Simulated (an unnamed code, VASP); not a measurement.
**W2N: VASP beside the unnamed code**

One calculation is typed for both programs; each brings its own data sets. How far apart do they land? The cell is taken from a series of runs on this material, whose earlier steps may have relaxed, scaled, displaced or heated it; both programs get it as it stands.

Method: plane waves, with VASP 6.6.1 beside it; PBE, in the unnamed code.

## (1) The structure

The cell holds 3 atoms: 1 N and 2 W. Its edges and angles: a = 2.780 Å, b = 2.717 Å, c = 29.624 Å, α = 90.0°, β = 90.0°, γ = 120.8°. Vacuum lies along c.

As a file:

```cif
data_structure
_symmetry_space_group_name_H-M 'P 1'
_symmetry_Int_Tables_number 1
_cell_length_a 2.7797
_cell_length_b 2.7174
_cell_length_c 29.6237
_cell_angle_alpha 90.000
_cell_angle_beta 90.000
_cell_angle_gamma 120.761
_cell_volume 192.28
loop_
_atom_site_label
_atom_site_type_symbol
_atom_site_fract_x
_atom_site_fract_y
_atom_site_fract_z
_atom_site_occupancy
N1 N 0.00000 0.00000 0.33757 1
W2 W 0.33585 0.67170 0.38759 1
W3 W 0.66415 0.32830 0.28755 1
```

## (2) VASP: zone-centre phonons, PBE

Second derivatives magnify differences that forces hide, and they need a tight electronic threshold.

Lines of VASP's logs that name or quote its potential files are left out.

Input file INCAR:

```
SYSTEM = W2N
PREC = Accurate
ENCUT = 600
EDIFF = 1E-08
NELM = 120
ISMEAR = 1
SIGMA = 0.2
LREAL = .FALSE.
ALGO = Normal
GGA = PE
NBANDS = 14
LASPH = .TRUE.
LORBIT = 11
LWAVE = .FALSE.
LCHARG = .FALSE.
ISIF = 2
LDIPOL = .TRUE.
IDIPOL = 3
DIPOL = 0.5 0.5 0.338
LVHAR = .TRUE.
IBRION = 8
GGA_COMPAT = .FALSE.
NELMDL = -8
KPAR = 2
```

Input file POSCAR:

```
W2N
1.0
    2.7796736243      0.0000000000      0.0000000000
   -1.3898368121      2.3350499337      0.0000000000
    0.0000000000      0.0000000000     29.6237063742
N W
1 2
Direct
    0.0000000000      0.0000000000      0.3375674831
    0.3358515482      0.6717030964      0.3875865960
    0.6641484518      0.3282969036      0.2875483702
```

Input file KPOINTS:

```
Automatic mesh
0
Gamma
18 18 1
0 0 0
```

The projector-augmented-wave data sets are N and W (PBE family, release 64).

On the command line:

```
mpirun -np 2 vasp_std
```

Numbers of over 12 decimals in the logs are rounded to 6 here.

Output:

```text
[banner, memory and clock lines left out]
running    2 mpi-ranks, on    1 nodes
 distrk:  each k-point on    1 cores,    2 groups
 distr:  one band on    1 cores,    1 groups

 POSCAR found type information on POSCAR N W
 POSCAR found :  2 types and       3 ions
 LDA part: xc-table for (Slater+PW92), standard interpolation
 POSCAR, INCAR and KPOINTS ok, starting setup
 FFT: planning ... GRIDC
 FFT: planning ... GRID_SOFT
 FFT: planning ... GRID
 WAVECAR not read
 entering main loop
       N       E                     dE             d eps       ncg     rms          rms(c)
DAV:   1     0.128350809039E+03    0.12835E+03   -0.60215E+03  2548   0.961E+02
DAV:   2    -0.177298806188E+02   -0.14608E+03   -0.13801E+03  4476   0.200E+02
DAV:   3    -0.344141400715E+02   -0.16684E+02   -0.16288E+02  3602   0.826E+01
DAV:   4    -0.349670344789E+02   -0.55289E+00   -0.54426E+00  3552   0.173E+01
DAV:   5    -0.349838222817E+02   -0.16788E-01   -0.16763E-01  3698   0.249E+00
DAV:   6    -0.349845197228E+02   -0.69744E-03   -0.69732E-03  3848   0.409E-01
DAV:   7    -0.349845270164E+02   -0.72936E-05   -0.72932E-05  3722   0.403E-02
DAV:   8    -0.349845271966E+02   -0.18027E-06   -0.18056E-06  3752   0.474E-03    0.335E+01
DAV:   9    -0.319535102928E+02    0.30310E+01   -0.13981E+01  3836   0.274E+01    0.135E+01
DAV:  10    -0.315970975595E+02    0.35641E+00   -0.25352E+00  3516   0.133E+01    0.782E+00
DAV:  11    -0.314751781741E+02    0.12192E+00   -0.56501E-01  3656   0.630E+00    0.111E+00
DAV:  12    -0.314669760545E+02    0.82021E-02   -0.42090E-02  3278   0.167E+00    0.631E-01
DAV:  13    -0.314662682197E+02    0.70783E-03   -0.35956E-03  3468   0.435E-01    0.856E-02
DAV:  14    -0.314661140491E+02    0.15417E-03   -0.30394E-04  3482   0.148E-01    0.497E-02
[...]
DAV:  22    -0.314662153305E+02   -0.60669E-05   -0.23603E-07  2926   0.142E-03    0.209E-04
DAV:  23    -0.314662186121E+02   -0.32816E-05   -0.95392E-08  2660   0.691E-04    0.145E-04
DAV:  24    -0.314662199070E+02   -0.12949E-05   -0.34267E-08  2528   0.511E-04    0.120E-04
DAV:  25    -0.314662203627E+02   -0.45571E-06   -0.69603E-09  2222   0.265E-04    0.106E-04
DAV:  26    -0.314662204962E+02   -0.13345E-06   -0.18335E-09  1984   0.131E-04    0.757E-05
DAV:  27    -0.314662205265E+02   -0.30358E-07   -0.30825E-10  1670   0.730E-05    0.891E-06
DAV:  28    -0.314662205466E+02   -0.20042E-07   -0.18745E-10  1646   0.522E-05    0.796E-06
DAV:  29    -0.314662205481E+02   -0.15525E-08   -0.79671E-12  1418   0.223E-05
   1 F= -.31466221E+02 E0= -.31467088E+02  d E =0.260287E-02
 Linear response reoptimize wavefunctions to high precision
DAV:   1    -0.314662205498E+02   -0.16621E-08    0.12457E-11  1748   0.139E-05
DAV:   2    -0.314662205498E+02    0.22737E-10    0.25154E-11  1418   0.559E-06
 Linear response DOF=           6
 Linear response progress:
  Degree of freedom:   1/  6
       N       E                     dE             d eps       ncg     rms          rms(c)
RMM:   1    -0.224976718215E+00   -0.22498E+00    0.18063E-01  5686   0.317E+00
RMM:   2    -0.224377510537E+00    0.59921E-03   -0.95455E-03  4101   0.682E-01    0.240E-01
RMM:   3    -0.225522402148E+00   -0.11449E-02   -0.12110E-03  4212   0.199E-01    0.131E-01
RMM:   4    -0.227160377744E+00   -0.16380E-02   -0.53124E-04  3894   0.151E-01    0.264E-02
RMM:   5    -0.227114921261E+00    0.45456E-04   -0.36035E-05  4583   0.401E-02    0.387E-03
RMM:   6    -0.227062711949E+00    0.52209E-04   -0.22070E-06  4507   0.825E-03    0.935E-04
RMM:   7    -0.227052173240E+00    0.10539E-04   -0.11893E-07  4656   0.178E-03    0.335E-04
RMM:   8    -0.227052440274E+00   -0.26703E-06    0.12344E-07  4802   0.469E-04    0.968E-05
RMM:   9    -0.227052681687E+00   -0.24141E-06    0.35011E-08  4751   0.155E-04    0.217E-05
RMM:  10    -0.227052562711E+00    0.11898E-06    0.15014E-07  4911   0.657E-05    0.923E-06
RMM:  11    -0.227052552711E+00    0.99993E-08    0.76704E-09  4674   0.432E-05    0.354E-06
 first order change of Fermi-energy   0.47360E-03
 force on displaced ion       1 direction 1 :  -5.509   0.000   0.000
 Linear response progress:
  Degree of freedom:   2/  6
       N       E                     dE             d eps       ncg     rms          rms(c)
RMM:   1    -0.225201319687E+00   -0.22520E+00    0.17139E-01  5645   0.316E+00
RMM:   2    -0.224103390127E+00    0.10979E-02   -0.94984E-03  4096   0.671E-01    0.238E-01
RMM:   3    -0.225318415488E+00   -0.12150E-02   -0.12072E-03  4186   0.195E-01    0.130E-01
RMM:   4    -0.227309538318E+00   -0.19911E-02   -0.64326E-04  4094   0.158E-01    0.916E-02
RMM:   5    -0.226991868232E+00    0.31767E-03   -0.17438E-04  4302   0.729E-02    0.260E-02
RMM:   6    -0.226940122335E+00    0.51746E-04   -0.13220E-05  4212   0.231E-02    0.317E-03
RMM:   7    -0.226889475590E+00    0.50647E-04   -0.14493E-06  4569   0.593E-03    0.909E-04
RMM:   8    -0.226886683203E+00    0.27924E-05    0.29091E-08  4553   0.149E-03    0.346E-04
RMM:   9    -0.226887090552E+00   -0.40735E-06   -0.45186E-08  4885   0.447E-04    0.947E-05
RMM:  10    -0.226887541216E+00   -0.45066E-06    0.55734E-08  4756   0.160E-04    0.288E-05
RMM:  11    -0.226887418078E+00    0.12314E-06    0.32878E-08  4957   0.678E-05    0.915E-06
RMM:  12    -0.226887365449E+00    0.52629E-07   -0.10856E-08  4888   0.392E-05    0.402E-06
[...]
RMM:  13    -0.272578285214E+00    0.26574E-05    0.31956E-07  4655   0.940E-04    0.198E-04
RMM:  14    -0.272576215216E+00    0.20700E-05   -0.14084E-07  4603   0.501E-04    0.106E-04
RMM:  15    -0.272574618012E+00    0.15972E-05    0.49029E-08  4622   0.375E-04    0.402E-05
RMM:  16    -0.272573929572E+00    0.68844E-06   -0.35073E-07  4561   0.176E-04    0.207E-05
RMM:  17    -0.272573543915E+00    0.38566E-06   -0.15844E-07  4547   0.119E-04    0.630E-06
RMM:  18    -0.272573571410E+00   -0.27495E-07   -0.86589E-08  4703   0.492E-05    0.664E-06
RMM:  19    -0.272573670993E+00   -0.99583E-07   -0.46737E-08  4332   0.482E-05    0.815E-06
RMM:  20    -0.272573853486E+00   -0.18249E-06   -0.55736E-08  4684   0.300E-05    0.544E-06
RMM:  21    -0.272574019106E+00   -0.16562E-06   -0.32369E-08  4174   0.274E-05    0.255E-06
RMM:  22    -0.272574090745E+00   -0.71639E-07   -0.52807E-08  4367   0.236E-05    0.571E-07
RMM:  23    -0.272574109323E+00   -0.18578E-07   -0.53751E-08  4054   0.200E-05    0.523E-07
RMM:  24    -0.272574111490E+00   -0.21665E-08   -0.55470E-08  3118   0.191E-05    0.202E-07
 first order change of Fermi-energy   0.92150E-02
 force on displaced ion       1 direction 3 :  -0.000  -0.246 -12.884
 Linear response progress:
  Degree of freedom:   4/  6
       N       E                     dE             d eps       ncg     rms          rms(c)
RMM:   1    -0.109564770810E+00   -0.10956E+00   -0.97081E-02  7673   0.203E+00
RMM:   2    -0.106872926606E+00    0.26918E-02   -0.38310E-03  7066   0.413E-01    0.192E-01
RMM:   3    -0.105808005254E+00    0.10649E-02   -0.55372E-04  7482   0.130E-01    0.114E-01
[... 6 lines left out ...]
RMM:  10    -0.105206571123E+00    0.11392E-06    0.90443E-08  8879   0.133E-04    0.264E-05
RMM:  11    -0.105206552110E+00    0.19013E-07    0.17757E-08  8644   0.584E-05    0.814E-06
RMM:  12    -0.105206563438E+00   -0.11328E-07   -0.19099E-08  9005   0.267E-05    0.364E-06
RMM:  13    -0.105206575601E+00   -0.12164E-07   -0.46327E-09  8219   0.191E-05    0.526E-07
RMM:  14    -0.105206576444E+00   -0.84291E-09   -0.62072E-09  7329   0.140E-05    0.270E-07
 first order change of Fermi-energy  -0.84920E-03
 force on displaced ion       2 direction 1 :  -3.894   0.011   0.001
 Linear response progress:
  Degree of freedom:   5/  6
       N       E                     dE             d eps       ncg     rms          rms(c)
RMM:   1    -0.110021761058E+00   -0.11002E+00   -0.98561E-02  4270   0.204E+00
RMM:   2    -0.107236976043E+00    0.27848E-02   -0.37917E-03  3904   0.413E-01    0.197E-01
RMM:   3    -0.106099066503E+00    0.11379E-02   -0.56212E-04  4107   0.133E-01    0.116E-01
RMM:   4    -0.105614238565E+00    0.48483E-03   -0.69616E-04  4214   0.159E-01    0.555E-02
RMM:   5    -0.105473501523E+00    0.14074E-03   -0.80110E-05  4340   0.432E-02    0.196E-02
RMM:   6    -0.105470672894E+00    0.28286E-05   -0.74219E-06  4448   0.132E-02    0.165E-03
RMM:   7    -0.105470532025E+00    0.14087E-06   -0.76201E-07  4786   0.314E-03    0.742E-04
RMM:   8    -0.105469933858E+00    0.59817E-06   -0.40821E-08  4637   0.853E-04    0.409E-04
RMM:   9    -0.105469193771E+00    0.74009E-06   -0.26854E-08  4670   0.470E-04    0.825E-05
RMM:  10    -0.105469094993E+00    0.98778E-07   -0.70769E-08  4914   0.142E-04    0.247E-05
RMM:  11    -0.105469057809E+00    0.37183E-07   -0.97403E-09  4716   0.623E-05    0.695E-06
RMM:  12    -0.105469066054E+00   -0.82450E-08   -0.15293E-08  4973   0.296E-05    0.263E-06
 first order change of Fermi-energy  -0.29051E-01
 force on displaced ion       2 direction 2 :  -0.000  -4.478  -0.356
 Linear response progress:
  Degree of freedom:   6/  6
       N       E                     dE             d eps       ncg     rms          rms(c)
RMM:   1    -0.193928057026E+00   -0.19393E+00    0.15886E-02  6852   0.298E+00
RMM:   2    -0.187359692922E+00    0.65684E-02   -0.18059E-02  4123   0.111E+00    0.876E-01
RMM:   3    -0.558946158163E+00   -0.37159E+00   -0.30409E-01  5562   0.228E+00    0.280E+00
RMM:   4    -0.151385155235E+00    0.40756E+00   -0.15176E-01  4984   0.169E+00    0.316E-01
RMM:   5    -0.151142422492E+00    0.24273E-03   -0.38906E-03  4531   0.310E-01    0.777E-02
RMM:   6    -0.151365384474E+00   -0.22296E-03   -0.17882E-04  4476   0.717E-02    0.279E-02
RMM:   7    -0.151467781732E+00   -0.10240E-03   -0.21239E-05  4490   0.268E-02    0.128E-02
RMM:   8    -0.151526243256E+00   -0.58462E-04    0.14632E-05  4691   0.106E-02    0.457E-03
RMM:   9    -0.151567642532E+00   -0.41399E-04    0.21899E-05  4751   0.493E-03    0.261E-03
RMM:  10    -0.151621649078E+00   -0.54007E-04   -0.29588E-06  4509   0.475E-03    0.105E-03
RMM:  11    -0.151629240285E+00   -0.75912E-05    0.64898E-06  4704   0.250E-03    0.542E-04
RMM:  12    -0.151645039313E+00   -0.15799E-04   -0.15159E-06  4596   0.230E-03    0.303E-04
RMM:  13    -0.151643405026E+00    0.16343E-05    0.27289E-07  4674   0.117E-03    0.165E-04
RMM:  14    -0.151640642194E+00    0.27628E-05    0.47708E-07  4663   0.950E-04    0.865E-05
[...]
RMM:  18    -0.151637251534E+00    0.96621E-07    0.84817E-08  4510   0.955E-05    0.944E-06
RMM:  19    -0.151637330246E+00   -0.78711E-07   -0.31871E-08  4639   0.572E-05    0.786E-06
RMM:  20    -0.151637429402E+00   -0.99156E-07    0.89914E-08  4618   0.343E-05    0.642E-06
RMM:  21    -0.151637732011E+00   -0.30261E-06    0.12252E-10  4365   0.340E-05    0.338E-06
RMM:  22    -0.151637852845E+00   -0.12083E-06    0.15198E-08  4398   0.261E-05    0.212E-06
RMM:  23    -0.151637949529E+00   -0.96684E-07    0.66675E-09  4317   0.250E-05    0.502E-07
RMM:  24    -0.151637971499E+00   -0.21970E-07    0.45335E-09  3891   0.226E-05    0.248E-07
RMM:  25    -0.151637966338E+00    0.51609E-08    0.89070E-09  2728   0.219E-05    0.869E-08
 first order change of Fermi-energy  -0.30592E+00
 force on displaced ion       2 direction 3 :  -0.000  -0.350 -14.951
 Linear response finished
```

OUTCAR, selected parts (step 2):

```text
ion  position               nearest neighbor table
   1  0.000  0.000  0.338-   2 2.16   3 2.16   2 2.17   3 2.17   2 2.17   3 2.17
   2  0.336  0.672  0.388-   1 2.16   1 2.17   1 2.17   3 3.34   3 3.37   3 3.37
   3  0.664  0.328  0.288-   1 2.16   1 2.17   1 2.17   2 3.34   2 3.37   2 3.37

  LATTYP: Found a base centered orthorhombic cell.
 ALAT       =     2.7796736243
 B/A-ratio  =     1.6800892834
 C/A-ratio  =    10.6572606637

 Subroutine GETGRP returns: Found  4 space group operations
 (whereof  2 operations were pure point group operations)

The static configuration has the point symmetry C_1h.
 The point group associated with its full space group is C_2h.

 Found     91 irreducible k-points:

   k-points           NKPTS =     91   k-points in BZ     NKDIM =     91   number of bands    NBANDS=     14

   dimension x,y,z NGX =    24 NGY =   24 NGZ =  240
   dimension x,y,z NGXF=    48 NGYF=   48 NGZF=  480

   ENCUT  =  600.0 eV  44.10 Ry    6.64 a.u.   5.55  5.43 59.17*2*pi/ulx,y,z

   NELECT =      17.0000    total number of electrons

 k-points in reciprocal lattice and weights: Automatic mesh
   0.00000000  0.00000000  0.00000000       0.003
   0.05555556  0.00000000  0.00000000       0.012
   0.11111111  0.00000000  0.00000000       0.012
   0.16666667 -0.00000000  0.00000000       0.012
   0.22222222 -0.00000000  0.00000000       0.012
   0.27777778 -0.00000000  0.00000000       0.012
   0.33333333  0.00000000  0.00000000       0.012
   0.38888889  0.00000000  0.00000000       0.012
   0.44444444 -0.00000000  0.00000000       0.012
[...]
0.11111111  0.44444444  0.00000000       0.006
   0.00000000  0.50000000  0.00000000       0.003

 dipolmoment           0.000000      0.000000      0.000000 electrons x Angstroem

 average (electrostatic) potential at core
       1 -73.1364       2 -48.8150       3 -48.8150

  Total        0.7687188      2.9755417     -0.0431663      0.0000000      0.0091393      0.0000000
  in kB        6.4054364     24.7940370     -0.3596881      0.0000000      0.0761539      0.0000000
  external PRESSURE =      10.2799284 kB  Pullay stress =       0.0000000 kB

  energy-cutoff  :      600.00
  volume of cell :      192.28
      direct lattice vectors                 reciprocal lattice vectors
     2.779673624  0.000000000  0.000000000     0.359754466  0.214128183  0.000000000
    -1.389836812  2.335049934  0.000000000     0.000000000  0.428256366  0.000000000
     0.000000000  0.000000000 29.623706374     0.000000000  0.000000000  0.033756748

 POSITION                                       TOTAL-FORCE (eV/Angst)
 -----------------------------------------------------------------------------------
      0.00000      0.00000     10.00000         0.000000      0.000000      0.000000
      0.00000      1.56846     11.48175         0.000000      0.003002     -0.002692
      1.38984      0.76659      8.51825        -0.000000     -0.003002      0.002692
 -----------------------------------------------------------------------------------
    total drift:                                0.000000      0.000000     -0.000002

 Eigenvectors and eigenvalues of the dynamical matrix
 ----------------------------------------------------

   1 f  =   15.593563 THz    97.977247 2PiTHz  520.145277 cm-1    64.489766 meV
             X         Y         Z           dx          dy          dz
      0.000000  0.000000 10.000000     0.000000    0.036206    0.961693
      0.000000  1.568460 11.481752    -0.000000   -0.005137   -0.192072
      1.389837  0.766590  8.518248    -0.000000   -0.005137   -0.192072

   2 f  =   10.652876 THz    66.933994 2PiTHz  355.341692 cm-1    44.056735 meV
             X         Y         Z           dx          dy          dz
      0.000000  0.000000 10.000000     0.000000    0.980902   -0.034952
      0.000000  1.568460 11.481752    -0.000000   -0.135024    0.008562
      1.389837  0.766590  8.518248    -0.000000   -0.135024    0.008562

   3 f  =    9.991171 THz    62.776382 2PiTHz  333.269606 cm-1    41.320146 meV
             X         Y         Z           dx          dy          dz
      0.000000  0.000000 10.000000     0.981544   -0.000000    0.000000
      0.000000  1.568460 11.481752    -0.135224    0.000000   -0.000000
      1.389837  0.766590  8.518248    -0.135224    0.000000   -0.000000

   4 f  =    4.834217 THz    30.374284 2PiTHz  161.252136 cm-1    19.992708 meV
             X         Y         Z           dx          dy          dz
      0.000000  0.000000 10.000000     0.000000   -0.000000   -0.000000
      0.000000  1.568460 11.481752     0.000000    0.032826    0.706344
      1.389837  0.766590  8.518248    -0.000000   -0.032826   -0.706344

   5 f  =    2.778853 THz    17.460049 2PiTHz   92.692564 cm-1    11.492408 meV
             X         Y         Z           dx          dy          dz
      0.000000  0.000000 10.000000     0.000000    0.000000   -0.000000
      0.000000  1.568460 11.481752    -0.000000   -0.706344    0.032826
      1.389837  0.766590  8.518248     0.000000    0.706344   -0.032826

   6 f  =    2.588750 THz    16.265596 2PiTHz   86.351406 cm-1    10.706205 meV
             X         Y         Z           dx          dy          dz
      0.000000  0.000000 10.000000     0.000000    0.000000    0.000000
      0.000000  1.568460 11.481752    -0.707107    0.000000   -0.000000
      1.389837  0.766590  8.518248     0.707107   -0.000000    0.000000

   7 f/i=    0.002909 THz     0.018279 2PiTHz    0.097039 cm-1     0.012031 meV
             X         Y         Z           dx          dy          dz
      0.000000  0.000000 10.000000     0.191236   -0.000000    0.000000
      0.000000  1.568460 11.481752     0.694056   -0.000000    0.000000
      1.389837  0.766590  8.518248     0.694056   -0.000000    0.000000

   8 f/i=    0.004609 THz     0.028957 2PiTHz    0.153730 cm-1     0.019060 meV
             X         Y         Z           dx          dy          dz
      0.000000  0.000000 10.000000    -0.000000   -0.191097    0.000483
      0.000000  1.568460 11.481752    -0.000000   -0.694073    0.001763
      1.389837  0.766590  8.518248    -0.000000   -0.694073    0.001763

   9 f/i=    1.290778 THz     8.110195 2PiTHz   43.055709 cm-1     5.338225 meV
             X         Y         Z           dx          dy          dz
      0.000000  0.000000 10.000000     0.000000   -0.001628    0.271891
      0.000000  1.568460 11.481752     0.000000    0.002047    0.680465
      1.389837  0.766590  8.518248     0.000000    0.002047    0.680465

 ELASTIC MODULI CONTR FROM IONIC RELAXATION (kBar)
 Direction    XX          YY          ZZ          XY          YZ          ZX
 --------------------------------------------------------------------------------
 XX        -232.1914   -185.3974   -376.3517     -0.0000     22.0467      0.0000
 YY        -185.3974   -181.2552   -333.6140     -0.0000    -37.7472     -0.0000
 ZZ        -376.3517   -333.6140   -643.0142     -0.0000    -19.4292     -0.0000
 XY          -0.0000     -0.0000     -0.0000     -1.4435     -0.0000     14.0550
 YZ          22.0467    -37.7472    -19.4292     -0.0000    -94.3144     -0.0000
 ZX           0.0000     -0.0000     -0.0000     14.0550     -0.0000   -136.8458
 --------------------------------------------------------------------------------

 vacuum level on the upper side and lower side of the slab         2.703         2.703
```

This run has no spin polarisation, so a moment on W, if there is one, isn't seen. Its electron count is odd, so without a moment it is a metal by construction. Energies printed during the response cycles are not total energies of the cell. The data set W keeps the semicore shell frozen, which is cheaper and a little less accurate.

## Correction: the dipole correction in a response run

The input of VASP's phonon run in step 2 combines linear response (IBRION = 8) with the dipole correction (LDIPOL). VASP doesn't warn of that, but in this version the combination can spoil the modes that move atoms along the normal. The modes show it: a free slab can be moved in any direction at no cost, so three of them must be zero, yet only two lie within 10 cm⁻¹ of zero.

The rerun leaves the dipole correction out. Changes to INCAR:

```diff
-LDIPOL = .TRUE.
-IDIPOL = 3
-DIPOL = 0.5 0.5 0.338
-LVHAR = .TRUE.
-KPAR = 2
+KPAR = 8
```

KPAR shares the k points among the ranks. Before and after:

| run | LDIPOL |
| --- | --- |
| first run | on |
| rerun | off |
| finite displacements | on |

The modes in cm⁻¹, with imaginary ones negative and each column sorted, so that a row need not be the same vibration throughout:

| no. | first run | rerun | finite displacements |
| --- | --- | --- | --- |
| 1 | -43.1 | -0.2 | -0.1 |
| 2 | -0.2 | -0.1 | 0.0 |
| 3 | -0.1 | -0.1 | 0.0 |
| 4 | 86.4 | 86.4 | 86.3 |
| 5 | 92.7 | 92.7 | 92.7 |
| 6 | 161.3 | 161.2 | 161.2 |
| 7 | 333.3 | 333.3 | 333.1 |
| 8 | 355.3 | 355.4 | 355.4 |
| 9 | 520.1 | 574.1 | 574.5 |

Finite displacements (IBRION = 6) are an independent check, and do work with the dipole correction. Row by row, the rerun and that check differ by at most 0.5 cm⁻¹. Differences are taken before rounding. The first run was on 2 MPI ranks of AMD EPYC 9R14 (Zen 4), shared host. The new runs used another build of VASP 6.6.1, on 8 MPI ranks of AMD EPYC (Zen 3) in a virtual machine, shared host.

Row by row, the first run and the rerun differ most at no. 1 (-43.1 against -0.2 cm⁻¹) and no. 9 (520.1 against 574.1 cm⁻¹). These values supersede the first ones. Other numbers and conclusions above still rest on the first settings, and may be off too.

(Part 1 of 2 ends here.)

[Lines on the potential files, build, host, timing and source positions are cut from VASP's logs without a mark.]

[Logs are printed without paths, hosts, clocks, repeated set-up lines and the standing remarks that a program may print on its own settings, such as how far it seeks lower states.]

[Hosts, paths, dates, database ids (printed as entryN), source tags and the programs' standing remarks are cut or masked in the printed files.]

[VASP runs that did not converge can be left out without a line of their own.]
